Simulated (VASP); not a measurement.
Crystal: Si3Ge.

```
Si Ge
1.0
     1.42061    0.82019    9.27939
    -1.42061    0.82019    9.27939
     0.00000   -1.64038    9.27939
Si Ge
3 1
Direct
  0.00000 0.00000 0.00000
  0.25000 0.25000 0.25000
  0.75000 0.75000 0.75000
  0.50000 0.50000 0.50000
```

* Program: VASP 6.6.1
* Task: relaxation of cell and atoms
* Functional: PBE
* Potentials or basis: VASP PAW PBE potentials, release 64 (Si, Ge_d)
* Cutoff: 600 eV
* k mesh: 6 × 6 × 6
* Occupations: gaussian, width 0.1 eV
* Spin: no spin polarisation

At the start: pressure -1.7 GPa; volume 16.22 Å³/atom.

**Question.** How do energy, volume and symmetry change on relaxing?

**Answer.** Over 13 steps the energy falls by 56.5 meV/atom and the volume is 16.14 Å³/atom (-0.5 %); space group R-3m (No. 166, to 0.1 Å) before and after.

Step by step:
```csv
step,energy change (eV),largest force (eV/Å),pressure (GPa),volume (Å³)
1,0.0000,0.5366,-1.67,64.87
2,-0.0585,0.5530,-0.38,63.29
3,-0.0614,0.2578,7.17,58.64
4,-0.0987,0.3915,3.29,60.80
5,-0.1275,0.3080,3.14,61.10
6,-0.1968,0.1168,2.57,61.97
7,-0.1275,0.3098,2.94,63.58
8,-0.2086,0.0676,2.43,62.54
9,-0.2101,0.0316,2.44,62.41
10,-0.2253,0.0109,0.34,64.21
11,-0.2253,0.0144,0.15,64.39
12,-0.2253,0.0135,0.22,64.35
13,-0.2260,0.0295,-0.03,64.55
```

Final structure:
```
CELL_PARAMETERS angstrom
1.37075 0.79141 9.91698
-1.37075 0.79141 9.91698
0.00000 -1.58281 9.91698
ATOMIC_POSITIONS crystal
Si 0.00000 0.00000 0.00000
Si 0.25722 0.25722 0.25722
Si 0.74278 0.74278 0.74278
Ge 0.50000 0.50000 0.50000
```

Caveat: the k points lie up to 0.44 Å⁻¹ apart in the final cell; the highest band isn't always empty, so the run may have too few bands.

A closer look at the VASP input:

There is a warning in the output of the VASP run above:

```
Your highest band is occupied at some k-points! Unless you are
performing a calculation for an insulator or semiconductor, without
unoccupied bands, you have included TOO FEW BANDS!! Please increase
the parameter NBANDS in file INCAR to ensure that the highest band
is unoccupied at all k-points. It is always recommended to include
a few unoccupied bands to accelerate the convergence of
molecular-dynamics runs (even for insulators or semiconductors),
since the presence of unoccupied bands improves wavefunction
prediction and helps to suppress 'band-crossings'.
```

With 17 bands the highest one wasn't always empty. A run without an empty band can't tell whether further states should be occupied, and if they should, its results are off.

So the calculation was run again with this line in the INCAR, and nothing else changed:

```
NBANDS = 24
```

The warning no longer appears.

|  | first run | second run |
| --- | --- | --- |
| relaxed volume per atom (Å³) | 16.14 | 16.12 |

Here the values hardly move, which could only be known by checking.

Both runs used VASP 6.6.1, the later one in a build with local bug fixes. The second took 51 min on one core of an Intel Xeon 6975P-C, on a shared host.

Launch command:

```sh
cat potpaw_PBE.64/Si/POTCAR potpaw_PBE.64/Ge_d/POTCAR > POTCAR
mpirun -np 1 vasp_std > vasp.out
```
